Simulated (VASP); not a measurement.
# AlN in VASP: a series of runs, part 2 of 3

VASP 6.6.1.

## (3) Work function, PBEsol

This run uses another cell than the first one, of 12.52 Å³/atom, 0.638 times its volume.

File INCAR:

```
ALGO = Normal
DIPOL = 0.5 0.5 0.500
EDIFF = 1E-7
ENCUT = 520
GGA = PS
IDIPOL = 3
ISIF = 2
ISMEAR = 0
KPAR = 8
LASPH = T
LCHARG = T
LDIPOL = T
LREAL = F
LVACPOTAV = T
LVHAR = T
LWAVE = F
NELM = 100
PREC = Accurate
SIGMA = 0.05
```

File KPOINTS:

```
k-points
0
Gamma
  8 6 1
```

File POSCAR:

```
AlN
1.0
    3.1130000000      0.0000000000      0.0000000000
    0.0000000000      4.9810000000      0.0000000000
    0.0000000000      0.0000000000     19.3783311067
Al N
12 12
Direct
    0.0000000001      0.0000000000      0.1290100776
    0.5000000000      0.5000000000      0.1753838180
    0.5000000001      0.0000000000      0.2681312986
    1.0000000000      0.5000000000      0.3145050389
    0.0000000001      0.0000000000      0.4072525194
    0.5000000000      0.5000000000      0.4536262597
    0.5000000001      0.0000000000      0.5463737403
    1.0000000000      0.5000000000      0.5927474806
    0.0000000001      0.0000000000      0.6854949611
    0.5000000000      0.5000000000      0.7318687014
    0.5000000001      0.0000000000      0.8246161820
    1.0000000000      0.5000000000      0.8709899224
    0.0000000001      0.3800000000      0.1290100776
    0.5000000000      0.8800000000      0.1753838180
    0.5000000001      0.3800000000      0.2681312986
    1.0000000000      0.8800000000      0.3145050389
    0.0000000001      0.3800000000      0.4072525194
    0.5000000000      0.8800000000      0.4536262597
    0.5000000001      0.3800000000      0.5463737403
    1.0000000000      0.8800000000      0.5927474806
    0.0000000001      0.3800000000      0.6854949611
    0.5000000000      0.8800000000      0.7318687014
    0.5000000001      0.3800000000      0.8246161820
    1.0000000000      0.8800000000      0.8709899224
```

Potentials or basis: VASP PAW PBE potentials, release 64 (Al, N).

On the command line:

```bash
cat potpaw_PBE.64/Al/POTCAR potpaw_PBE.64/N/POTCAR > POTCAR
mpirun -np 8 vasp_std > vasp.out
```

OUTCAR:

```text
EDIFF = 1E-7
   ENCUT = 520
   GGA = PS
   ISIF = 2
   ISMEAR = 0
   LASPH = T
   LREAL = F
   NELM = 100
   PREC = Accurate

 ion  position               nearest neighbor table
   1  0.000  0.000  0.129-  13 1.89  14 1.89  14 1.89   2 3.07   2 3.07   2 3.07   2 3.07   3 3.11
                             3 3.11
   2  0.500  0.500  0.175-  14 1.89  15 1.89  13 1.89  13 1.89   3 3.07   3 3.07   1 3.07   1 3.07
                             1 3.07   1 3.07   4 3.11   4 3.11
   3  0.500  0.000  0.268-  15 1.89  16 1.89  16 1.89  14 1.89   4 3.07   4 3.07   4 3.07   4 3.07
                             2 3.07   2 3.07   5 3.11   5 3.11   1 3.11   1 3.11
   4  0.000  0.500  0.315-  16 1.89  17 1.89  15 1.89  15 1.89   5 3.07   5 3.07   3 3.07   3 3.07
                             3 3.07   3 3.07   6 3.11   6 3.11   2 3.11   2 3.11
[... 1537 lines left out ...]
  external PRESSURE =     -21.2162955 kB  Pullay stress =       0.0000000 kB

 VOLUME and BASIS-vectors are now :
 -----------------------------------------------------------------------------
  energy-cutoff  :      520.00
  volume of cell :      300.48
      direct lattice vectors                 reciprocal lattice vectors
     3.113000000  0.000000000  0.000000000     0.321233537  0.000000000  0.000000000
     0.000000000  4.981000000  0.000000000     0.000000000  0.200762899  0.000000000
     0.000000000  0.000000000 19.378331107     0.000000000  0.000000000  0.051604031

 POSITION                                       TOTAL-FORCE (eV/Angst)
 -----------------------------------------------------------------------------------
      0.00000      0.00000      2.50000         0.000000      1.725080      1.831730
      1.55650      2.49050      3.39865         0.000000     -1.217106     -1.572022
      1.55650      0.00000      5.19594         0.000000      0.325005      0.203325
      0.00000      2.49050      6.09458         0.000000     -0.301063     -0.120861
      0.00000      0.00000      7.89187         0.000000     -0.077332      0.040732
      1.55650      2.49050      8.79052         0.000000     -0.151315     -0.024792
[... 16 lines left out ...]
      1.55650      1.89278     15.97969         0.000000     -0.182926      1.170250
      0.00000      4.38328     16.87833         0.000000     -0.713464     -0.370046
 -----------------------------------------------------------------------------------
    total drift:                               -0.000001     -0.001836     -0.000003

  FREE ENERGIE OF THE ION-ELECTRON SYSTEM (eV)
  ---------------------------------------------------
  free  energy   TOTEN  =      -182.4685715874 eV

  energy  without entropy=     -182.4685715874  energy(sigma->0) =     -182.46857159
```

stdout:

```text
POSCAR found type information on POSCAR AlN
 POSCAR found :  2 types and      24 ions
 scaLAPACK will be used
 -----------------------------------------------------------------------------
|                                                                             |
|           W    W    AA    RRRRR   N    N  II  N    N   GGGG   !!!           |
[... 100 lines left out ...]
|                                                                             |
|     Did not find any points to average over, which means that no vacuum     |
|     field-free region was found. Please increase the size of  your cell     |
|     in the dimension of the dipole correction to obtain accurate            |
|     workfunction values.                                                    |
|
```

Run time: 86 s. Hardware: 8 MPI ranks of Intel Xeon Platinum 8488C (Sapphire Rapids), shared host; peak memory 0.51 GiB.

What came out:

| Item | Value |
| --- | --- |
| Free energy | -182.4686 eV |
| Largest force | 2.516 eV/Å |
| Band gap on the k mesh | 1.41 eV, indirect (least direct gap 1.43 eV) |

Forces in eV/Å, atoms in the order of the input:
```
Al   0.000  1.725  1.832
Al   0.000 -1.217 -1.572
Al   0.000  0.325  0.203
Al   0.000 -0.301 -0.121
Al   0.000 -0.077  0.041
Al   0.000 -0.151 -0.025
Al   0.000 -0.151  0.025
Al   0.000 -0.077 -0.041
Al   0.000 -0.301  0.121
Al   0.000  0.325 -0.203
Al   0.000 -1.217  1.572
Al   0.000  1.725 -1.832
N    0.000 -0.713  0.370
N    0.000 -0.183 -1.170
N    0.000  0.220  0.486
N    0.000  0.109 -0.196
N    0.000  0.135  0.075
N    0.000  0.129 -0.044
N    0.000  0.129  0.044
N    0.000  0.135 -0.075
N    0.000  0.109  0.196
N    0.000  0.220 -0.486
N    0.000 -0.183  1.170
N    0.000 -0.713 -0.370
```

Levels at points of the mesh, in eV from the valence-band top:
```
           k point  band 46  band 47  band 48  band 49  band 50  band 51
(0.00, 0.00, 0.00)    -0.16    -0.02    -0.02     1.41     1.87     4.01
(0.50, 0.00, 0.00)    -1.37    -0.36    -0.25     2.90     3.10     4.66
(0.00, 0.50, 0.00)    -0.37    -0.21    -0.21     1.83     1.83     4.73
(0.50, 0.50, 0.00)    -1.33     0.00     0.00     2.96     2.96     4.57
```

Caveat: the PAW data sets were made with another functional, which shifts forces and pressure a little. PBEsol gaps usually lie below the measured ones, often by a third to a half.

## (4) Work function, PBEsol

This run uses another cell than the first one, of 15.75 Å³/atom, 0.802 times its volume.

INCAR is that of step 3.

KPOINTS is that of step 3.

File POSCAR:

```
AlN
1.0
    3.1130000000      0.0000000000      0.0000000000
    0.0000000000      4.9810000000      0.0000000000
    0.0000000000      0.0000000000     24.3783311067
Al N
12 12
Direct
    0.0000000001      0.0000000000      0.2051001760
    0.5000000000      0.5000000000      0.2419626541
    0.5000000001      0.0000000000      0.3156876101
    1.0000000000      0.5000000000      0.3525500881
    0.0000000001      0.0000000000      0.4262750440
    0.5000000000      0.5000000000      0.4631375220
    0.5000000001      0.0000000000      0.5368624780
    1.0000000000      0.5000000000      0.5737249560
    0.0000000001      0.0000000000      0.6474499119
    0.5000000000      0.5000000000      0.6843123899
    0.5000000001      0.0000000000      0.7580373459
    1.0000000000      0.5000000000      0.7948998240
    0.0000000001      0.3800000000      0.2051001760
    0.5000000000      0.8800000000      0.2419626541
    0.5000000001      0.3800000000      0.3156876101
    1.0000000000      0.8800000000      0.3525500881
    0.0000000001      0.3800000000      0.4262750440
    0.5000000000      0.8800000000      0.4631375220
    0.5000000001      0.3800000000      0.5368624780
    1.0000000000      0.8800000000      0.5737249560
    0.0000000001      0.3800000000      0.6474499119
    0.5000000000      0.8800000000      0.6843123899
    0.5000000001      0.3800000000      0.7580373459
    1.0000000000      0.8800000000      0.7948998240
```

Potentials or basis: VASP PAW PBE potentials, release 64 (Al, N).

On the command line:

```bash
cat potpaw_PBE.64/Al/POTCAR potpaw_PBE.64/N/POTCAR > POTCAR
mpirun -np 8 vasp_std > vasp.out
```

OUTCAR:

```text
EDIFF = 1E-7
   ENCUT = 520
   GGA = PS
   ISIF = 2
   ISMEAR = 0
   LASPH = T
   LREAL = F
   NELM = 100
   PREC = Accurate

 ion  position               nearest neighbor table
   1  0.000  0.000  0.205-  13 1.89  14 1.89  14 1.89   2 3.07   2 3.07   2 3.07   2 3.07   3 3.11
                             3 3.11
   2  0.500  0.500  0.242-  14 1.89  15 1.89  13 1.89  13 1.89   3 3.07   3 3.07   1 3.07   1 3.07
                             1 3.07   1 3.07   4 3.11   4 3.11
   3  0.500  0.000  0.316-  15 1.89  16 1.89  14 1.89  16 1.89   4 3.07   4 3.07   2 3.07   2 3.07
                             4 3.07   4 3.07   5 3.11   5 3.11   1 3.11   1 3.11
   4  0.000  0.500  0.353-  16 1.89  17 1.89  15 1.89  15 1.89   5 3.07   5 3.07   3 3.07   3 3.07
                             3 3.07   3 3.07   6 3.11   6 3.11   2 3.11   2 3.11
   5  0.000  0.000  0.426-  17 1.89  16 1.89  18 1.89  18 1.89   4 3.07   4 3.07   6 3.07   6 3.07
                             6 3.07   6 3.07   3 3.11   3 3.11   7 3.11   7 3.11
   6  0.500  0.500  0.463-  18 1.89  17 1.89  19 1.89  17 1.89   5 3.07   5 3.07   7 3.07   7 3.07
                             5 3.07   5 3.07   4 3.11   4 3.11   8 3.11   8 3.11
   7  0.500  0.000  0.537-  19 1.89  20 1.89  18 1.89  20 1.89   8 3.07   8 3.07   6 3.07   6 3.07
                             8 3.07   8 3.07   9 3.11   9 3.11   5 3.11   5 3.11
   8  0.000  0.500  0.574-  20 1.89  21 1.89  19 1.89  19 1.89   9 3.07   9 3.07   7 3.07   7 3.07
                             7 3.07   7 3.07  10 3.11  10 3.11   6 3.11   6 3.11
   9  0.000  0.000  0.647-  21 1.89  20 1.89  22 1.89  22 1.89   8 3.07   8 3.07  10 3.07  10 3.07
                            10 3.07  10 3.07   7 3.11   7 3.11  11 3.11  11 3.11
  10  0.500  0.500  0.684-  22 1.89  21 1.89  23 1.89  21 1.89   9 3.07   9 3.07  11 3.07  11 3.07
                             9 3.07   9 3.07   8 3.11   8 3.11  12 3.11  12 3.11
  11  0.500  0.000  0.758-  23 1.89  22 1.89  24 1.89  24 1.89  10 3.07  10 3.07  12 3.07  12 3.07
                            12 3.07  12 3.07   9 3.11   9 3.11
  12  0.000  0.500  0.795-  24 1.89  23 1.89  23 1.89  11 3.07  11 3.07  11 3.07  11 3.07  10 3.11
                            10 3.11
  13  0.000  0.380  0.205-   1 1.89   2 1.89   2 1.89
  14  0.500  0.880  0.242-   2 1.89   3 1.89   1 1.89   1 1.89
  15  0.500  0.380  0.316-   3 1.89   4 1.89   2 1.89   4 1.89
  16  0.000  0.880  0.353-   4 1.89   5 1.89   3 1.89   3 1.89
  17  0.000  0.380  0.426-   5 1.89   4 1.89   6 1.89   6 1.89
  18  0.500  0.880  0.463-   6 1.89   5 1.89   7 1.89   5 1.89
  19  0.500  0.380  0.537-   7 1.89   8 1.89   6 1.89   8 1.89
[... 228 lines left out ...]

 Free energy of the ion-electron system (eV)
  ---------------------------------------------------
  ext. energy  EPLUGINS =         0.00000000
  ---------------------------------------------------
  free energy    TOTEN  =      -182.38973608 eV

  energy without entropy =     -182.38973608  energy(sigma->0) =     -182.38973608

 E-fermi :   3.0342     XC(G=0):  -8.0488

 val. band max:        2.7491330102   @ k =   0.5000   0.5000   0.0000
 cond. band min:       4.2450679072   @ k =   0.0000   0.0000   0.0000
 fundamental gap:      1.4959348970
 Fermi energy:         3.0341913174

 k-point     1 :       0.0000    0.0000    0.0000
  band No.  band energies     occupation
      1     -12.9843      2.00000
      2     -12.7547      2.00000
      3     -12.4072      2.00000
      4     -11.9716      2.00000
      5     -11.5020      2.00000
      6     -11.1499      2.00000
[... 1249 lines left out ...]
     59       8.3463      0.00000
     60       8.3464      0.00000
 [bands above 60 left out]

------------------------ aborting loop because EDIFF is reached ----------------------------------------

  FORCE on cell =-STRESS in cart. coord.  units (eV):
  Direction    XX          YY          ZZ          XY          YZ          ZX
  --------------------------------------------------------------------------------------
  -------------------------------------------------------------------------------------
  Total       -0.9831872     -7.3785790     -3.2091458      0.0000000      0.0000000      0.0000000
  in kB       -4.1672271    -31.2740181    -13.6019259      0.0000000      0.0000000      0.0000000
  external PRESSURE =     -16.3477237 kB  Pullay stress =       0.0000000 kB

 VOLUME and BASIS-vectors are now :
 -----------------------------------------------------------------------------
  energy-cutoff  :      520.00
  volume of cell :      378.01
      direct lattice vectors                 reciprocal lattice vectors
     3.113000000  0.000000000  0.000000000     0.321233537  0.000000000  0.000000000
     0.000000000  4.981000000  0.000000000     0.000000000  0.200762899  0.000000000
     0.000000000  0.000000000 24.378331107     0.000000000  0.000000000  0.041020035

 POSITION                                       TOTAL-FORCE (eV/Angst)
 -----------------------------------------------------------------------------------
      0.00000      0.00000      5.00000         0.000000      1.746291      1.920252
      1.55650      2.49050      5.89865         0.000000     -1.233238     -1.584195
      1.55650      0.00000      7.69594         0.000000      0.331332      0.205385
      0.00000      2.49050      8.59458         0.000000     -0.303008     -0.123707
      0.00000      0.00000     10.39187         0.000000     -0.076552      0.041427
      1.55650      2.49050     11.29052         0.000000     -0.151487     -0.026069
[... 16 lines left out ...]
      1.55650      1.89278     18.47969         0.000000     -0.188806      1.164629
      0.00000      4.38328     19.37833         0.000000     -0.719146     -0.400092
 -----------------------------------------------------------------------------------
    total drift:                               -0.000001     -0.000806     -0.000003

  FREE ENERGIE OF THE ION-ELECTRON SYSTEM (eV)
  ---------------------------------------------------
  free  energy   TOTEN  =      -182.3897360809 eV

  energy  without entropy=     -182.3897360809  energy(sigma->0) =     -182.38973608

 vacuum level on the upper side and lower side of the slab         7.763         7.763
```

stdout:

```text
POSCAR found type information on POSCAR AlN
 POSCAR found :  2 types and      24 ions
 scaLAPACK will be used
 -----------------------------------------------------------------------------
|                                                                             |
[... 53 lines left out ...]
|     field-free region was found. Please increase the size of  your cell     |
|     in the dimension of the dipole correction to obtain accurate            |
|     workfunction values.                                                    |
|                                                                             |
 -----------------------------------------------------------------------------
```

It took 2.3 min on 8 MPI ranks of Intel Xeon Platinum 8488C (Sapphire Rapids), shared host; peak memory 0.63 GiB.

What came out:

```
Free energy                            : -182.3897 eV
Largest force                          : 2.596 eV/Å
Band gap on the k mesh                 : 1.50 eV, indirect (least direct gap 1.53 eV)
Ionisation potential of the upper face : 5.01 eV
```

Forces in eV/Å, atoms in the order of the input:
```
Al   0.000  1.746  1.920
Al   0.000 -1.233 -1.584
Al   0.000  0.331  0.205
Al   0.000 -0.303 -0.124
Al   0.000 -0.077  0.041
Al   0.000 -0.151 -0.026
Al   0.000 -0.151  0.026
Al   0.000 -0.077 -0.041
Al   0.000 -0.303  0.124
Al   0.000  0.331 -0.205
Al   0.000 -1.233  1.584
Al   0.000  1.746 -1.920
N    0.000 -0.719  0.400
N    0.000 -0.189 -1.165
N    0.000  0.223  0.493
N    0.000  0.109 -0.197
N    0.000  0.134  0.077
N    0.000  0.129 -0.044
N    0.000  0.129  0.044
N    0.000  0.134 -0.077
N    0.000  0.109  0.197
N    0.000  0.223 -0.493
N    0.000 -0.189  1.165
N    0.000 -0.719 -0.400
```

Caveat: the PAW data sets were made with another functional, which shifts forces and pressure a little. A hybrid or GW would open this gap; PBEsol tends to underestimate it.

(Part 2 of 3 ends here.)

A closer look at the VASP input:

The output of one of the VASP runs behind these results (AlN, PBEsol, 8×6×1 mesh) holds a warning:

```
The minimum charge density times volume of the cell along the axis
of the dipole correction is larger 1E-1, which could mean that your
workfunction is not accurate as there is no field free region in
your cell. Please consider either increasing the size of your cell
along the dipole correction (vacuum dimension) or perhaps
increasing the precision of your calculation.
```

The vacuum is too thin. The density hasn't died away where the dipole correction puts its step in the potential, so the correction isn't reliable.

The run was repeated with 8 Å more vacuum around the slab, and nothing else changed.

The warning no longer appears.

|  | first run | second run |
| --- | --- | --- |
| gap on the k mesh (eV) | 1.41 | 1.50 |
| energy per atom, σ → 0 (eV) | -7.6029 | -7.5996 |
| largest force on an atom (eV/Å) | 2.516 | 2.596 |

With the change the largest force rises by 0.080 eV/Å and the gap rises by 0.09 eV. As far as this setting goes, the second run's values are the better ones. The other settings are as before, and weren't tested. A separate warning, that VASP found no points to average the vacuum level over, does appear in the second run's output, so the level should be checked against the potential. The second run is a new one, and none of those above.

Both runs used VASP 6.6.1, the later one in a build with local bug fixes that don't change this comparison. The second took 12 min on one core of an Intel Xeon 6975P-C, on a shared host.
